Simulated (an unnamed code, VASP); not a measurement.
# GeSe2 in two plane-wave programs, part 2 of 2

Aim: how closely do two programs agree when they are given the same cell, functional and k mesh? The cell is taken from a series of runs on this material, whose earlier steps may have relaxed, scaled, displaced or heated it; both programs get it as it stands.

VASP 6.6.1 and the unnamed code.

So far: Set-up; VASP: zone-centre phonons, PBE.

## 3. The unnamed code: zone-centre phonons, PBE

Level of this step: the unnamed code beside VASP: Kohn-Sham DFT, plane waves, PBE (unnamed code).

The unnamed code runs on its PAW soft_1 files.

The same cell, functional, mesh and smearing now go to the unnamed code, which takes its cutoff from its data sets.

Input file input.yaml:

```yaml
crystal:
  lattice:
    - [3.4987915702, 0.0, 0.0]
    - [-1.7493957851, 3.0300423824, 0.0]
    - [0.0, 0.0, 30.46]
  atoms:
    - { symbol: Ge, position: [0.3333333333, 0.6666666667, 0.3282994091] }
    - { symbol: Se, position: [0.6666666667, 0.3333333333, 0.3838938912] }
    - { symbol: Se, position: [0.6666666667, 0.3333333333, 0.2727049269] }
  periodic: [true, true, false]
kpoints:
  mp_grid: { grid: [15, 15, 1] }
hamiltonian:
  xc: pbe
  pseudopotentials: { kind: paw, paw: { folder: soft_1 } }
scf:
  occupations: { method: methfessel_paxton, width: 0.2 }
output:
  eigenvalues: true
phonons:
  method: dfpt
```

The run is started by

```console
dft run input.yaml --threads 4 --pin off --max-ram 16384MiB --backend cpu --events-out ev --progress --plain --runs-dir out
```

Numbers of over 12 decimals in the logs are rounded to 6 here.

What it wrote:

```text
Warning: crystal.symmetry: narrowed to the stabiliser of the run's FFT grids — unitary ops 12 → 6. A phonons.method: dfpt run fills in the rows of the dynamical matrix that it does not solve by its symmetry operations, which is exact only for operations that map its FFT grids onto themselves: filled in by any other, the frequencies could depend on the order in which like atoms are typed, or, by more than the grids' own error, on where the crystal sits among the grids' points. Excluded: 6 operations. The run can therefore solve more perturbations, solve them on more k-points, or both, and cost more. [rest of the remark cut]
Engine: dft, aarch64-unknown-linux-gnu
Pseudopotentials: kind: paw
Pseudopotential: Ge, paw, valence charge 14, recommended cutoff 420 eV (normal), soft_1/Ge.paw
Pseudopotential: Se, paw, valence charge 16, recommended cutoff 420 eV (normal), soft_1/Se.paw
Functional definition: PBE
  parameter kappa = 0.804
  parameter beta = 0.066725
  exchange = pbe_x(kappa = kappa, mu = beta*pi^2/3)
  correlation = pbe_c(beta = beta)
Crystal: 3 atoms, lattice volume = 322.921 Å³
Basis set: ecut = 420 eV, 6275 PW (Γ), exchange–correlation on 48×48×432 points (8 copies of the dense FFT grid, shifted against one another)
Bands: 28, of which v1, the nominal top of the filled ones, is band 23 counted from 1 (22 counted from 0)
Symmetry: 12 space group operations
k-points: 64 of 225 (irreducible under 2 space group operations, time reversal used)
Non-local potential: Ge, projectors of the file, l = 0: 2, l = 1: 2, l = 2: 3, l = 3: 1
Non-local potential: Se, projectors of the file, l = 0: 2, l = 1: 2, l = 2: 3, l = 3: 1
PAW form: soft (Blöchl's): semilocal exchange-correlation on the pseudo side does not see the compensation charge
PAW one-centre angular grid: Ge, 590 points (default); XC on 64 Gauss nodes
PAW one-centre angular grid: Se, 590 points (default); XC on 64 Gauss nodes
Initial density: superposition of atomic densities (neutral atoms: chi_scale 0, normalization atom)
Initial wavefunctions: pseudopotential atomic-orbital guess
Functional: x = pbe(κ = 0.804, μ = 0.219515), c = pbe(β = 0.066725)
iter 1 solved again at ethr=1.17e-3 eV; its pass at ethr=3.10e-3 eV (dr2=5.38e-1 eV) is discarded
SCF iter   1: F=—  HF=-15232.797124 eV  |F-HF|=—  |Δ(HF+E_count)|=         —  Δρ=1.28e-2  dr2=5.41e-1  ethr=1.17e-3  ⟨swp⟩=1.7  Hψ=12826  notcnv=0
preconditioner: auto → LDOS  [insulator: Δε(μ)=0.158 eV  Ē_g=9.804 eV  σ=0.200 eV  W_gap=0.61  n_scr=18 (ndim 8)  ℏωp=8.3 eV  f_vac=0.761  D(μ)=1.27/eV (n_scr^D=8)  ε∞_Penn≈1.7  β→1.0]
SCF iter   2: F=—  HF=-15232.691043 eV  |F-HF|=—  |Δ(HF+E_count)|=   1.06e-1  S|Δr|=    0.00e0  Δρ=3.98e-3  dr2=6.34e-2  ethr=1.17e-3  ⟨swp⟩=4.0  Hψ=3662  notcnv=0
SCF iter   3: F=—  HF=-15232.674565 eV  |F-HF|=—  |Δ(HF+E_count)|=   1.65e-2  S|Δr|=    0.00e0  Δρ=1.27e-3  dr2=8.97e-3  ethr=1.38e-4  ⟨swp⟩=3.0  Hψ=4190  notcnv=0  defer=19
SCF iter   4: F=—  HF=-15232.669502 eV  |F-HF|=—  |Δ(HF+E_count)|=   5.06e-3  S|Δr|=    0.00e0  Δρ=3.55e-4  dr2=5.79e-4  ethr=1.95e-5  ⟨swp⟩=2.7  Hψ=2872  notcnv=0  defer=19
SCF iter   5: F=—  HF=-15232.669329 eV  |F-HF|=—  |Δ(HF+E_count)|=   1.73e-4  S|Δr|=    0.00e0  Δρ=8.84e-5  dr2=3.87e-5  ethr=1.26e-6  ⟨swp⟩=3.4  Hψ=3834  notcnv=0  defer=19
SCF iter   6: F=—  HF=-15232.669323 eV  |F-HF|=—  |Δ(HF+E_count)|=   5.67e-6  S|Δr|=    0.00e0  Δρ=3.22e-5  dr2=4.74e-6  ethr=8.42e-8  ⟨swp⟩=3.7  Hψ=4230  notcnv=0  defer=19
SCF iter   7: F=—  HF=-15232.669327 eV  |F-HF|=—  |Δ(HF+E_count)|=   3.65e-6  S|Δr|=    0.00e0  Δρ=6.79e-6  dr2=1.79e-7  ethr=1.03e-8  ⟨swp⟩=3.1  Hψ=2822  notcnv=0  defer=19
SCF iter   8: F=—  HF=-15232.669362 eV  |F-HF|=—  |Δ(HF+E_count)|=   3.59e-5  S|Δr|=    0.00e0  Δρ=1.48e-6  dr2=8.75e-9  ethr=3.90e-10  ⟨swp⟩=3.6  Hψ=3798  notcnv=0  defer=19
SCF iter   9: F=—  HF=-15232.669362 eV  |F-HF|=—  |Δ(HF+E_count)|=   3.46e-8  S|Δr|=    0.00e0  Δρ=2.94e-7  dr2=6.76e-10  ethr=1.90e-11  ⟨swp⟩=3.0  Hψ=3758  notcnv=0  defer=19
SCF iter  10: F=—  HF=-15232.669362 eV  |F-HF|=—  |Δ(HF+E_count)|=   2.22e-9  S|Δr|=    0.00e0  Δρ=6.33e-8  dr2=8.01e-12  ethr=1.00e-12  ⟨swp⟩=13.4  Hψ=14216  notcnv=0
SCF iter  11: F=-15232.669362 eV  HF=-15232.669362 eV  |F-HF|=2.33e-10  |Δ(HF+E_count)|=   1.04e-9  S|Δr|=    0.00e0  Δρ=1.18e-8  dr2=7.46e-13  ethr=1.00e-12  ⟨swp⟩=7.9  Hψ=9273  notcnv=0
SCF 1 converged in 11 iterations: F = -15232.669362 eV  dr2 = 7.46e-13
  greatest PAW one-centre occupation: 1.000 electrons in one spin orbital (limit 2), on the Se atom at site 1 (counted from 0), in its partial waves of l = 2
DFPT response loops at Γ: preconditioner auto → none (partly filled bands, converged f_vac=0.764); β = 0.50; Broyden in place of MSR1
SCF converged after 11 iterations
Stability not checked: this state was not tested for a lower state beside it, because cold or Methfessel-Paxton smearing, or corrected tetrahedra, fill the levels in a way that the test cannot read (fill_not_monotonic; see scf.lower_state_search)
Free energy (F): -15232.669362 eV
Harris-Foulkes:  -15232.669362 eV  (|F-HF|=2.33e-10)
Internal energy: -15232.674280 eV  (E = F + TS)
E sigma→0 (E₀):  -15232.670592 eV
Entropy (-TS):   0.004918 eV (1.639 meV/atom)
Fermi energy:    -5.517582 eV
--- Per-component energies (eV) ---
  E_band       = -1541.902738
  E_kinetic    = 312.081566
  E_local      = -113823.764479  (includes V_loc(G=0)·N_el)
  E_nonlocal   = -490.505152
  E_hartree    = 56686.267561
  E_xc         = -240.452514
  E_vxc        = -243.958393  (∫ρ·V_xc dr)
  E_paw        = -6273.721040  (= ΣΔE_a)
  E_vpaw       = -668.290568  (= ΣTr[D̂ρ^β])
  E_aug_tail   = -0.000738  (compensation charges beyond the density's cutoff)
  E_ewald      = 48597.420517
  E_smearing   = 0.004918  (= −TS)
  E_closure    = -0.000000  (closes the sum)
  Σ components = -15232.669362   (vs F -15232.669362, Δ=0.00e0)
--- Band table (eV; the first three rows and the last of 64) ---
  k-point 0: bands = [... 19 lower, -5.8720, -5.8720, -4.8880, -4.8880, -4.7694, -1.4402 (-1.4402°), -1.4402 (-1.4402°), -1.3089, ... 1 higher]
  k-point 1: bands = [... 19 lower, -6.5313, -5.9935, -5.2807, -4.9501, -4.3473, -1.6492 (-1.6492°), -1.3219 (-1.3219°), -1.0369, ... 1 higher]
  k-point 2: bands = [... 19 lower, -7.5928, -6.2989, -6.1196, -5.1175, -4.0361, -1.9978, -1.0539 (-1.0539°), -0.5721, ... 1 higher]
  k-point 63: bands = [... 19 lower, -9.6022, -9.2101, -7.2551, -6.2590, -5.0040, -2.5836, -0.6639, -0.2763, ... 1 higher]
  ° read free of the cell's end (the report's vacuum.weakly_bound_levels)
--- Phonons (Γ-DFPT): 6 representative perturbations + reference, on 64 of 225 k-points (Σ response iterations 22) ---
  ASR residual: 5.043e-5 → 0.000e0 eV/Å²; symmetrization residual: 3.509e-5 eV/Å²
  The last average, over the group as it would stand without the narrowing to the FFT grids, took up to 3.951e-5 eV/Å² of the zone centre's force constants
  ASR residual per site (eV/Å²): 3.80e-5 5.04e-5 4.60e-5
  Γ frequencies (cm⁻¹): -80.12 -80.12 0.00 0.00 0.00 136.20 136.20 169.25 177.83
  non-analytic LO–TO correction: not included (Born effective charges unavailable; polar crystals: no LO–TO splitting at Γ)
```

It took 1.8 min on 4 threads of Arm Neoverse V1, shared host; peak memory 2.1 GiB.

## 4. Differences

Known differences besides the potentials themselves: the unnamed code cuts the interaction across the vacuum, VASP repeats the sheet with a dipole correction (LDIPOL); the data sets hold 46 valence electrons in the unnamed code (on its PAW soft_1 files) and 26 in VASP; the cutoff is 420 eV in the unnamed code and 500 eV in VASP. Total energies have different zeros and are not compared.

Compared:

```
                              quantity  unnamed  VASP  difference
frequency 3 of the sorted lists (cm⁻¹)     0.0  -80.2       +80.2
```

That frequency is where the two lists differ most. Here are all the zone-centre modes by rising frequency (cm⁻¹; imaginary ones negative). Three are rigid translations and should lie at zero:

```
program                                                         modes
 unnamed      -80.1, -80.1, 0.0, 0.0, 0.0, 136.2, 136.2, 169.2, 177.8
   VASP  -147.7, -80.2, -80.2, -0.8, -0.8, 135.4, 135.4, 164.9, 178.7
```

Not compared: the zone-centre modes one by one (VASP has an acoustic mode far from zero). Where the cell holds vacuum, a pressure given here is an average over it and none of the material.

## 5. Outcome

- difference in frequency 3 of the sorted lists (zone-centre phonons, PBE): 80 cm⁻¹

What this shows: The difference in frequency 3 of the sorted lists is 80 cm⁻¹ (zone-centre phonons, PBE). The data sets hold unlike numbers of valence electrons (46 in the unnamed code and 26 in VASP), so part of the differences may come from the potentials. What causes the difference of the zone-centre phonons, PBE pair stays open here. How closely two codes agree says nothing of how well the functional describes the real material.

## Correction: the dipole correction in a response run

The run discussed here is from an earlier part, so its input isn't shown above.

The input of VASP's phonon run of GeSe2 at PBE combines linear response (IBRION = 8) with the dipole correction (LDIPOL). VASP doesn't warn of that, but in this version the combination can spoil the modes that move atoms along the normal. The modes show it: a free slab can be moved in any direction at no cost, so three of them must be zero, yet only two lie within 10 cm⁻¹ of zero.

The rerun leaves the dipole correction out. Changes to INCAR:

```diff
-LDIPOL = .TRUE.
-IDIPOL = 3
-DIPOL = 0.5 0.5 0.328
-LVHAR = .TRUE.
-KPAR = 2
+KPAR = 8
```

KPAR shares the k points among the ranks. The runs of the test:

| run | LDIPOL |
| --- | --- |
| first run | on |
| rerun | off |
| finite displacements | on |

The modes in cm⁻¹, with imaginary ones negative and each column sorted, so that a row need not be the same vibration throughout:

| no. | first run | rerun | finite displacements | unnamed code, unchanged |
| --- | --- | --- | --- | --- |
| 1 | -147.7 | -80.2 | -80.4 | -80.1 |
| 2 | -80.2 | -80.2 | -80.4 | -80.1 |
| 3 | -80.2 | -0.8 | -0.4 | 0.0 |
| 4 | -0.8 | -0.8 | -0.4 | 0.0 |
| 5 | -0.8 | -0.4 | -0.3 | 0.0 |
| 6 | 135.4 | 135.4 | 136.0 | 136.2 |
| 7 | 135.4 | 135.4 | 136.0 | 136.2 |
| 8 | 164.9 | 169.3 | 169.8 | 169.2 |
| 9 | 178.7 | 178.5 | 178.4 | 177.8 |

Finite displacements (IBRION = 6) are an independent check, and do work with the dipole correction. Row by row, the rerun and that check differ by at most 0.7 cm⁻¹. The first run was on 2 MPI ranks of AMD EPYC 9R14 (Zen 4), shared host. The new runs used another build of VASP 6.6.1, on 8 MPI ranks of AMD EPYC (Zen 3) in a virtual machine, shared host.

Row by row, the first run and the rerun differ most at no. 1 (-147.7 against -80.2 cm⁻¹) and no. 3 (-80.2 against -0.8 cm⁻¹). Row by row, the rerun and the unnamed code differ by at most 0.9 cm⁻¹. The new values replace the first ones. The other numbers above are still those of the first settings.

[Lines on the potential files, build, host, timing and source positions are cut from VASP's logs without a mark.]

[Logs are printed without paths, hosts, clocks, repeated set-up lines and the standing remarks that a program may print on its own settings, such as how far it seeks lower states.]

[Hosts, paths, dates, database ids (printed as entryN), source tags and the programs' standing remarks are cut or masked in the printed files.]

[VASP runs that did not converge can be left out without a line of their own.]
